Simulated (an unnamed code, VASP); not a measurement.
**Cross-check of SnS2 between VASP and the unnamed code**

Aim: how closely do two programs agree when they are given the same cell, functional and k mesh? The cell is taken from a series of runs on this material, whose earlier steps may have relaxed, scaled, displaced or heated it; both programs get it as it stands. Other levels of theory on this material are compared in a session of their own.

Calculated with the unnamed code; plane waves, with VASP 6.6.1 beside it; PBE.

### 1. The starting structure

The cell holds 3 atoms: 1 Sn and 2 S. Cell: a = 3.590 Å, b = 3.590 Å, c = 29.504 Å, α = 90.0°, β = 90.0°, γ = 120.0°. Vacuum lies along c.

Coordinates:

```xyz
3
Lattice="3.5904 0.0000 0.0000 -1.7952 3.1094 0.0000 0.0000 0.0000 29.5040" Properties=species:S:1:pos:R:3
Sn    0.0000    0.0000   10.0000
S     0.0000    2.0729   11.5163
S     1.7952    1.0365    8.4837
```

### 2. VASP: zone-centre phonons, PBE

Second derivatives magnify differences that forces hide, and they need a tight electronic threshold.

Lines of VASP's logs that name or quote its potential files are left out.

INCAR

```
SYSTEM = SnS2
PREC = Accurate
ENCUT = 500
EDIFF = 1E-08
NELM = 120
ISMEAR = 0
SIGMA = 0.01
LREAL = .FALSE.
ALGO = Normal
GGA = PE
NBANDS = 19
LORBIT = 11
LWAVE = .FALSE.
LCHARG = .FALSE.
ISIF = 2
LDIPOL = .TRUE.
IDIPOL = 3
DIPOL = 0.5 0.5 0.339
LVHAR = .TRUE.
IBRION = 8
LASPH = .TRUE.
GGA_COMPAT = .FALSE.
EFERMI = MIDGAP
NELMDL = -8
KPAR = 2
```

POSCAR

```
SnS2
1.0
    3.5904314562      0.0000000000      0.0000000000
   -1.7952157281      3.1094048516      0.0000000000
    0.0000000000      0.0000000000     29.5040000000
Sn S
1 2
Direct
    0.0000000000      0.0000000000      0.3389370933
    0.3333333333      0.6666666667      0.3903284857
    0.6666666667      0.3333333333      0.2875457009
```

KPOINTS

```
Automatic mesh
0
Gamma
9 9 1
0 0 0
```

The projector-augmented-wave data sets are Sn_d and S (PBE family, release 64).

The run is started by

```
mpirun -np 2 vasp_std
```

Numbers of over 12 decimals in the logs are rounded to 6 here.

The log of the run:

```text
[banner, memory and clock lines left out]
running    2 mpi-ranks, on    1 nodes
 distrk:  each k-point on    1 cores,    2 groups
 distr:  one band on    1 cores,    1 groups

 POSCAR found type information on POSCAR SnS
 POSCAR found :  2 types and       3 ions
 LDA part: xc-table for (Slater+PW92), standard interpolation
 POSCAR, INCAR and KPOINTS ok, starting setup
 FFT: planning ... GRIDC
 FFT: planning ... GRID_SOFT
 FFT: planning ... GRID
 WAVECAR not read
 entering main loop
       N       E                     dE             d eps       ncg     rms          rms(c)
DAV:   1     0.186018597450E+03    0.18602E+03   -0.10619E+04   544   0.102E+03
DAV:   2     0.973038979405E+01   -0.17629E+03   -0.17148E+03   607   0.227E+02
DAV:   3    -0.130054667341E+02   -0.22736E+02   -0.22668E+02   582   0.935E+01
DAV:   4    -0.136484677867E+02   -0.64300E+00   -0.64237E+00   693   0.189E+01
DAV:   5    -0.136615450889E+02   -0.13077E-01   -0.13075E-01   694   0.265E+00
DAV:   6    -0.136618707944E+02   -0.32571E-03   -0.32570E-03   679   0.329E-01
DAV:   7    -0.136618768965E+02   -0.61021E-05   -0.61021E-05   702   0.438E-02
DAV:   8    -0.136618770406E+02   -0.14415E-06   -0.14408E-06   677   0.634E-03    0.874E+00
DAV:   9    -0.131824836117E+02    0.47939E+00   -0.10693E+00   693   0.112E+01    0.635E+00
DAV:  10    -0.131699327847E+02    0.12551E-01   -0.52276E-01   588   0.485E+00    0.951E-01
DAV:  11    -0.131520255405E+02    0.17907E-01   -0.92479E-02   642   0.298E+00    0.752E-01
DAV:  12    -0.131523893605E+02   -0.36382E-03   -0.56091E-03   529   0.485E-01    0.191E-01
DAV:  13    -0.131523795034E+02    0.98571E-05   -0.67604E-04   676   0.259E-01    0.117E-01
DAV:  14    -0.131524116596E+02   -0.32156E-04   -0.12554E-04   596   0.722E-02    0.445E-02
[...]
DAV:  22    -0.131526328052E+02   -0.52910E-05   -0.16590E-07   516   0.120E-03    0.906E-04
DAV:  23    -0.131526347500E+02   -0.19447E-05   -0.26729E-08   498   0.590E-04    0.291E-04
DAV:  24    -0.131526359098E+02   -0.11598E-05   -0.16698E-08   508   0.368E-04    0.261E-04
DAV:  25    -0.131526363619E+02   -0.45217E-06   -0.38303E-09   529   0.190E-04    0.168E-04
DAV:  26    -0.131526366787E+02   -0.31679E-06   -0.38333E-09   499   0.213E-04    0.947E-05
DAV:  27    -0.131526367057E+02   -0.26992E-07    0.13393E-10   540   0.948E-05    0.461E-05
DAV:  28    -0.131526367164E+02   -0.10626E-07    0.19072E-10   441   0.500E-05    0.137E-05
DAV:  29    -0.131526367182E+02   -0.18385E-08    0.27441E-10   414   0.207E-05
   1 F= -.13152637E+02 E0= -.13152637E+02  d E =0.000000E+00
 Linear response reoptimize wavefunctions to high precision
DAV:   1    -0.131526367223E+02   -0.40927E-08    0.26940E-10   437   0.161E-05
DAV:   2    -0.131526367223E+02   -0.36380E-10    0.27520E-10   396   0.643E-06
 Linear response DOF=           4
 Linear response progress:
  Degree of freedom:   1/  4
       N       E                     dE             d eps       ncg     rms          rms(c)
RMM:   1    -0.206112350418E+00   -0.20611E+00    0.10352E+00  1138   0.144E+01
RMM:   2    -0.211412680761E+00   -0.53003E-02   -0.15893E-02  1706   0.988E-01    0.985E-02
RMM:   3    -0.211288744238E+00    0.12394E-03   -0.13572E-03  1855   0.257E-01    0.558E-02
RMM:   4    -0.210968337607E+00    0.32041E-03   -0.13783E-04  1860   0.880E-02    0.220E-02
RMM:   5    -0.210860309443E+00    0.10803E-03   -0.23713E-05  1890   0.346E-02    0.618E-03
RMM:   6    -0.210865090567E+00   -0.47811E-05   -0.28034E-06  2064   0.131E-02    0.199E-03
RMM:   7    -0.210872599349E+00   -0.75088E-05   -0.54361E-07  2093   0.497E-03    0.464E-04
RMM:   8    -0.210876463729E+00   -0.38644E-05   -0.13685E-07  2104   0.213E-03    0.718E-05
RMM:   9    -0.210876607041E+00   -0.14331E-06    0.14004E-07  2097   0.891E-04    0.408E-05
RMM:  10    -0.210876893608E+00   -0.28657E-06   -0.90451E-08  2070   0.406E-04    0.152E-05
RMM:  11    -0.210876790399E+00    0.10321E-06   -0.16813E-08  2145   0.194E-04    0.210E-05
RMM:  12    -0.210876746981E+00    0.43419E-07   -0.83002E-09  2011   0.103E-04    0.631E-06
RMM:  13    -0.210876707996E+00    0.38985E-07    0.10171E-08  2129   0.555E-05    0.349E-06
RMM:  14    -0.210876720488E+00   -0.12493E-07    0.11590E-09  2065   0.319E-05    0.767E-06
RMM:  15    -0.210876696393E+00    0.24095E-07    0.30805E-09  1938   0.200E-05    0.523E-06
RMM:  16    -0.210876687266E+00    0.91268E-08   -0.76783E-10  1954   0.130E-05    0.333E-06
 first order change of Fermi-energy   0.45273E-04
 force on displaced ion       1 direction 1 :  -6.339   0.000   0.000
 Linear response progress:
  Degree of freedom:   2/  4
       N       E                     dE             d eps       ncg     rms          rms(c)
RMM:   1    -0.248799004100E+00   -0.24880E+00    0.15718E+00   598   0.152E+01
RMM:   2    -0.260583494165E+00   -0.11784E-01   -0.40142E-02   913   0.131E+00    0.483E-01
RMM:   3    -0.234856169043E+00    0.25727E-01   -0.23682E-02   928   0.702E-01    0.252E-01
RMM:   4    -0.231544081609E+00    0.33121E-02   -0.60819E-04   923   0.273E-01    0.123E-01
RMM:   5    -0.230574728579E+00    0.96935E-03   -0.10561E-03   950   0.164E-01    0.946E-02
RMM:   6    -0.230396596433E+00    0.17813E-03   -0.15612E-04   941   0.650E-02    0.378E-02
RMM:   7    -0.230184583900E+00    0.21201E-03   -0.23536E-04   916   0.684E-02    0.713E-03
RMM:   8    -0.230246065060E+00   -0.61481E-04   -0.40074E-05  1001   0.239E-02    0.114E-02
RMM:   9    -0.230270731169E+00   -0.24666E-04   -0.32445E-06   922   0.922E-03    0.253E-03
RMM:  10    -0.230290073100E+00   -0.19342E-04   -0.51931E-06   939   0.630E-03    0.166E-03
RMM:  11    -0.230306037574E+00   -0.15964E-04   -0.12140E-05   936   0.482E-03    0.113E-03
RMM:  12    -0.230309335724E+00   -0.32981E-05   -0.62116E-06   952   0.284E-03    0.474E-04
RMM:  13    -0.230308734042E+00    0.60168E-06   -0.44981E-06   975   0.126E-03    0.554E-04
RMM:  14    -0.230305948889E+00    0.27852E-05   -0.28239E-06   942   0.963E-04    0.178E-04
RMM:  15    -0.230303373045E+00    0.25758E-05   -0.13722E-06   963   0.466E-04    0.866E-05
RMM:  16    -0.230300837779E+00    0.25353E-05   -0.48333E-07   937   0.320E-04    0.359E-05
RMM:  17    -0.230299723187E+00    0.11146E-05    0.13521E-06   960   0.150E-04    0.474E-05
RMM:  18    -0.230299163341E+00    0.55985E-06   -0.48503E-07   939   0.857E-05    0.157E-05
RMM:  19    -0.230299012822E+00    0.15052E-06   -0.17192E-07   957   0.464E-05    0.177E-05
RMM:  20    -0.230299012364E+00    0.45810E-09    0.91062E-08   952   0.241E-05    0.297E-06
 first order change of Fermi-energy   0.17867E+00
 force on displaced ion       1 direction 3 :  -0.000   0.000 -13.256
 Linear response progress:
  Degree of freedom:   3/  4
       N       E                     dE             d eps       ncg     rms          rms(c)
RMM:   1    -0.100982515813E+00   -0.10098E+00    0.14241E-02  3596   0.187E+00
RMM:   2    -0.100355332080E+00    0.62718E-03   -0.32913E-03  2798   0.396E-01    0.126E-01
RMM:   3    -0.100768766042E+00   -0.41343E-03   -0.39536E-04  2967   0.126E-01    0.567E-02
RMM:   4    -0.101150725098E+00   -0.38196E-03   -0.88320E-05  3058   0.587E-02    0.155E-02
RMM:   5    -0.101249572867E+00   -0.98848E-04   -0.10629E-05  3205   0.209E-02    0.782E-03
RMM:   6    -0.101227576929E+00    0.21996E-04   -0.13056E-06  3179   0.669E-03    0.344E-03
RMM:   7    -0.101240575972E+00   -0.12999E-04   -0.52778E-07  3192   0.264E-03    0.476E-04
RMM:   8    -0.101237900925E+00    0.26750E-05   -0.29680E-08  3399   0.852E-04    0.217E-04
RMM:   9    -0.101237182494E+00    0.71843E-06   -0.35052E-07  3297   0.275E-04    0.299E-05
RMM:  10    -0.101237643964E+00   -0.46147E-06   -0.17812E-07  3429   0.115E-04    0.238E-05
RMM:  11    -0.101237646537E+00   -0.25735E-08    0.33038E-07  3521   0.417E-05    0.112E-05
RMM:  12    -0.101237610902E+00    0.35635E-07   -0.26745E-08  3445   0.167E-05    0.369E-06
RMM:  13    -0.101237614964E+00   -0.40616E-08   -0.62221E-08  3194   0.815E-06    0.148E-06
 first order change of Fermi-energy  -0.20888E-04
 force on displaced ion       2 direction 1 :  -3.724  -0.000  -0.001
 Linear response progress:
  Degree of freedom:   4/  4
       N       E                     dE             d eps       ncg     rms          rms(c)
RMM:   1    -0.169850558317E+00   -0.16985E+00   -0.13333E-01  1083   0.224E+00
RMM:   2    -0.135686439628E+00    0.34164E-01   -0.12871E-02   932   0.641E-01    0.238E-01
RMM:   3    -0.134071026732E+00    0.16154E-02   -0.26816E-03   866   0.229E-01    0.118E-01
RMM:   4    -0.133963658283E+00    0.10737E-03   -0.33577E-04   884   0.100E-01    0.470E-02
RMM:   5    -0.134104054797E+00   -0.14040E-03   -0.61866E-05   951   0.411E-02    0.239E-02
RMM:   6    -0.134296133210E+00   -0.19208E-03   -0.22538E-05   919   0.236E-02    0.801E-03
RMM:   7    -0.134373389508E+00   -0.77256E-04   -0.29047E-06   924   0.769E-03    0.287E-03
RMM:   8    -0.134413038283E+00   -0.39649E-04   -0.14316E-06   895   0.435E-03    0.133E-03
RMM:   9    -0.134460428502E+00   -0.47390E-04   -0.28030E-06   914   0.345E-03    0.100E-03
RMM:  10    -0.134486127150E+00   -0.25699E-04   -0.66617E-06   883   0.263E-03    0.655E-04
RMM:  11    -0.134495367319E+00   -0.92402E-05   -0.45517E-06   945   0.121E-03    0.228E-04
RMM:  12    -0.134500243638E+00   -0.48763E-05   -0.30978E-06   921   0.121E-03    0.123E-04
RMM:  13    -0.134498560545E+00    0.16831E-05   -0.38021E-06   953   0.552E-04    0.113E-04
RMM:  14    -0.134497607960E+00    0.95258E-06    0.52758E-08   904   0.400E-04    0.801E-05
[...]
RMM:  18    -0.134494811959E+00    0.14228E-06   -0.22095E-07   918   0.441E-05    0.370E-06
RMM:  19    -0.134494835592E+00   -0.23633E-07    0.52681E-08   966   0.206E-05    0.157E-06
RMM:  20    -0.134494915691E+00   -0.80099E-07   -0.60451E-10   932   0.163E-05    0.105E-06
RMM:  21    -0.134495005438E+00   -0.89747E-07    0.27182E-08   897   0.125E-05    0.796E-07
RMM:  22    -0.134495096246E+00   -0.90808E-07   -0.31748E-08   897   0.105E-05    0.649E-07
RMM:  23    -0.134495167085E+00   -0.70840E-07    0.40844E-08   911   0.923E-06    0.332E-07
RMM:  24    -0.134495186545E+00   -0.19460E-07    0.27349E-09   863   0.744E-06    0.261E-07
RMM:  25    -0.134495189183E+00   -0.26374E-08    0.81331E-09   815   0.712E-06    0.854E-08
 first order change of Fermi-energy   0.19938E+00
 force on displaced ion       2 direction 3 :   0.000  -0.000 -12.404
 Linear response finished
```

Hardware: 2 MPI ranks of Intel Xeon 6975P-C (Granite Rapids), shared host.

OUTCAR, selected parts (step 2):

```text
ion  position               nearest neighbor table
   1  0.000  0.000  0.339-   3 2.57   2 2.57   3 2.57   2 2.57   3 2.57   2 2.57
   2  0.333  0.667  0.390-   1 2.57   1 2.57   1 2.57
   3  0.667  0.333  0.288-   1 2.57   1 2.57   1 2.57

  LATTYP: Found a hexagonal cell.
 ALAT       =     3.5904314562
 C/A-ratio  =     8.2173968115

 Subroutine GETGRP returns: Found 12 space group operations
 (whereof  6 operations were pure point group operations)

The static configuration has the point symmetry C_3v.
 The point group associated with its full space group is D_3d.

 Found     12 irreducible k-points:

   k-points           NKPTS =     12   k-points in BZ     NKDIM =     12   number of bands    NBANDS=     19

   dimension x,y,z NGX =    28 NGY =   28 NGZ =  216
   dimension x,y,z NGXF=    56 NGYF=   56 NGZF=  432

   ENCUT  =  500.0 eV  36.75 Ry    6.06 a.u.   6.55  6.55 53.79*2*pi/ulx,y,z

   NELECT =      26.0000    total number of electrons

 k-points in reciprocal lattice and weights: Automatic mesh
   0.00000000  0.00000000  0.00000000       0.012
   0.11111111  0.00000000  0.00000000       0.074
   0.22222222  0.00000000  0.00000000       0.074
   0.33333333  0.00000000  0.00000000       0.074
   0.44444444  0.00000000  0.00000000       0.074
   0.11111111  0.11111111  0.00000000       0.074
   0.22222222  0.11111111  0.00000000       0.148
   0.33333333  0.11111111  0.00000000       0.148
   0.44444444  0.11111111  0.00000000       0.074
   0.22222222  0.22222222  0.00000000       0.074
   0.33333333  0.22222222  0.00000000       0.148
   0.33333333  0.33333333  0.00000000       0.025

 dipolmoment           0.000000      0.000000      0.000000 electrons x Angstroem

 average (electrostatic) potential at core
       1-110.7054       2 -94.6712       3 -94.6712

  Total        2.0256437      2.0256437     -0.0506977     -0.0000000     -0.0000000     -0.0000000
  in kB        9.8530076      9.8530076     -0.2466007     -0.0000000     -0.0000000     -0.0000000
  external PRESSURE =       6.4864715 kB  Pullay stress =       0.0000000 kB

  energy-cutoff  :      500.00
  volume of cell :      329.39
      direct lattice vectors                 reciprocal lattice vectors
     3.590431456  0.000000000  0.000000000     0.278518059  0.160802476  0.000000000
    -1.795215728  3.109404852  0.000000000     0.000000000  0.321604953  0.000000000
     0.000000000  0.000000000 29.504000000     0.000000000  0.000000000  0.033893709

 POSITION                                       TOTAL-FORCE (eV/Angst)
 -----------------------------------------------------------------------------------
      0.00000      0.00000     10.00000        -0.000000      0.000000     -0.000000
     -0.00000      2.07294     11.51625        -0.000000      0.000000     -0.009074
      1.79522      1.03647      8.48375         0.000000     -0.000000      0.009074
 -----------------------------------------------------------------------------------
    total drift:                               -0.000000     -0.000000      0.000095

 Eigenvectors and eigenvalues of the dynamical matrix
 ----------------------------------------------------

   1 f  =   11.453298 THz    71.963192 2PiTHz  382.040890 cm-1    47.367012 meV
             X         Y         Z           dx          dy          dz
      0.000000  0.000000 10.000000     0.000000    0.000000   -0.472996
     -0.000000  2.072937 11.516252     0.000000    0.000000    0.623007
      1.795216  1.036468  8.483748    -0.000000   -0.000000    0.623007

   2 f  =    9.372247 THz    58.887562 2PiTHz  312.624497 cm-1    38.760480 meV
             X         Y         Z           dx          dy          dz
      0.000000  0.000000 10.000000     0.000000    0.000000   -0.000000
     -0.000000  2.072937 11.516252     0.000000    0.000000    0.707107
      1.795216  1.036468  8.483748    -0.000000   -0.000000   -0.707107

   3 f  =    6.129985 THz    38.515832 2PiTHz  204.474290 cm-1    25.351569 meV
             X         Y         Z           dx          dy          dz
      0.000000  0.000000 10.000000    -0.589322    0.000007   -0.000000
     -0.000000  2.072937 11.516252     0.571270   -0.000006   -0.000000
      1.795216  1.036468  8.483748     0.571270   -0.000006   -0.000000

   4 f  =    6.129985 THz    38.515832 2PiTHz  204.474290 cm-1    25.351569 meV
             X         Y         Z           dx          dy          dz
      0.000000  0.000000 10.000000    -0.000007   -0.589322    0.000000
     -0.000000  2.072937 11.516252     0.000006    0.571270    0.000000
      1.795216  1.036468  8.483748     0.000006    0.571270    0.000000

   5 f  =    5.677701 THz    35.674048 2PiTHz  189.387720 cm-1    23.481074 meV
             X         Y         Z           dx          dy          dz
      0.000000  0.000000 10.000000    -0.000000   -0.000000   -0.000000
     -0.000000  2.072937 11.516252    -0.707107    0.000007   -0.000000
      1.795216  1.036468  8.483748     0.707107   -0.000007   -0.000000

   6 f  =    5.677701 THz    35.674048 2PiTHz  189.387720 cm-1    23.481074 meV
             X         Y         Z           dx          dy          dz
      0.000000  0.000000 10.000000     0.000000    0.000000   -0.000000
     -0.000000  2.072937 11.516252     0.000007    0.707107   -0.000000
      1.795216  1.036468  8.483748    -0.000007   -0.707107   -0.000000

   7 f/i=    0.022184 THz     0.139385 2PiTHz    0.739974 cm-1     0.091745 meV
             X         Y         Z           dx          dy          dz
      0.000000  0.000000 10.000000     0.158928   -0.792112   -0.000000
     -0.000000  2.072937 11.516252     0.081975   -0.408571   -0.000000
      1.795216  1.036468  8.483748     0.081975   -0.408571   -0.000000

   8 f/i=    0.022184 THz     0.139385 2PiTHz    0.739974 cm-1     0.091745 meV
             X         Y         Z           dx          dy          dz
      0.000000  0.000000 10.000000    -0.792112   -0.158928    0.000000
     -0.000000  2.072937 11.516252    -0.408571   -0.081975    0.000000
      1.795216  1.036468  8.483748    -0.408571   -0.081975    0.000000

   9 f/i=    1.627463 THz    10.225650 2PiTHz   54.286314 cm-1     6.730642 meV
             X         Y         Z           dx          dy          dz
      0.000000  0.000000 10.000000     0.000000   -0.000000    0.881065
     -0.000000  2.072937 11.516252     0.000000   -0.000000    0.334459
      1.795216  1.036468  8.483748     0.000000   -0.000000    0.334459

 ELASTIC MODULI CONTR FROM IONIC RELAXATION (kBar)
 Direction    XX          YY          ZZ          XY          YZ          ZX
 --------------------------------------------------------------------------------
 XX         -66.4128    -62.5110   -141.3732     -0.0000     11.6360      0.0000
 YY         -62.5110    -66.4128   -141.3732      0.0000    -11.6360     -0.0000
 ZZ        -141.3732   -141.3732   -310.0495     -0.0000     -0.0000      0.0000
 XY          -0.0000      0.0000     -0.0000     -1.9509      0.0000     14.5312
 YZ          11.6360    -11.6360     -0.0000      0.0000    -69.4007     -0.0000
 ZX           0.0000     -0.0000      0.0000     14.5312     -0.0000   -108.2332
 --------------------------------------------------------------------------------

 vacuum level on the upper side and lower side of the slab         2.308         2.308
```

Energies printed during the response cycles are not total energies of the cell.

### Rerun: the dipole correction in a response run

The input of VASP's phonon run in step 2 combines linear response (IBRION = 8) with the dipole correction (LDIPOL). VASP doesn't warn of that, but in this version the combination can spoil the modes that move atoms along the normal. The modes show it: a free slab can be moved in any direction at no cost, so three of them must be zero, yet only two lie within 10 cm⁻¹ of zero.

The rerun leaves the dipole correction out. Changes to INCAR:

```diff
-LDIPOL = .TRUE.
-IDIPOL = 3
-DIPOL = 0.5 0.5 0.339
-LVHAR = .TRUE.
-KPAR = 2
+KPAR = 4
```

KPAR shares the k points among the ranks. The runs of the test:

| run | LDIPOL |
| --- | --- |
| first run | on |
| rerun | off |
| finite displacements | on |

The modes in cm⁻¹, with imaginary ones negative and each column sorted, so that a row need not be the same vibration throughout:

| no. | first run | rerun | finite displacements |
| --- | --- | --- | --- |
| 1 | -54.3 | -0.7 | -0.3 |
| 2 | -0.7 | -0.7 | -0.3 |
| 3 | -0.7 | -0.1 | -0.1 |
| 4 | 189.4 | 189.4 | 189.3 |
| 5 | 189.4 | 189.4 | 189.3 |
| 6 | 204.5 | 204.5 | 204.7 |
| 7 | 204.5 | 204.5 | 204.7 |
| 8 | 312.6 | 312.4 | 312.3 |
| 9 | 382.0 | 364.5 | 365.1 |

Finite displacements (IBRION = 6) are an independent check, and do work with the dipole correction. Row by row, the rerun and that check differ by at most 0.7 cm⁻¹. Differences are taken before rounding. The first run was on 2 MPI ranks of Intel Xeon 6975P-C (Granite Rapids), shared host. The new runs used another build of VASP 6.6.1, on 4 MPI ranks of AMD EPYC (Zen 3) in a virtual machine, shared host.

Row by row, the first run and the rerun differ most at no. 1 (-54.3 against -0.7 cm⁻¹) and no. 9 (382.0 against 364.5 cm⁻¹). These values supersede the first ones. Other numbers and conclusions above still rest on the first settings, and may be off too.

[end of part 1 of 2]

[Lines on the potential files, build, host, timing and source positions are cut from VASP's logs without a mark.]

[Logs are printed without paths, hosts, clocks, repeated set-up lines and the standing remarks that a program may print on its own settings, such as how far it seeks lower states.]

[Hosts, paths, dates, database ids (printed as entryN), source tags and the programs' standing remarks are cut or masked in the printed files.]

[VASP runs that did not converge can be left out without a line of their own.]
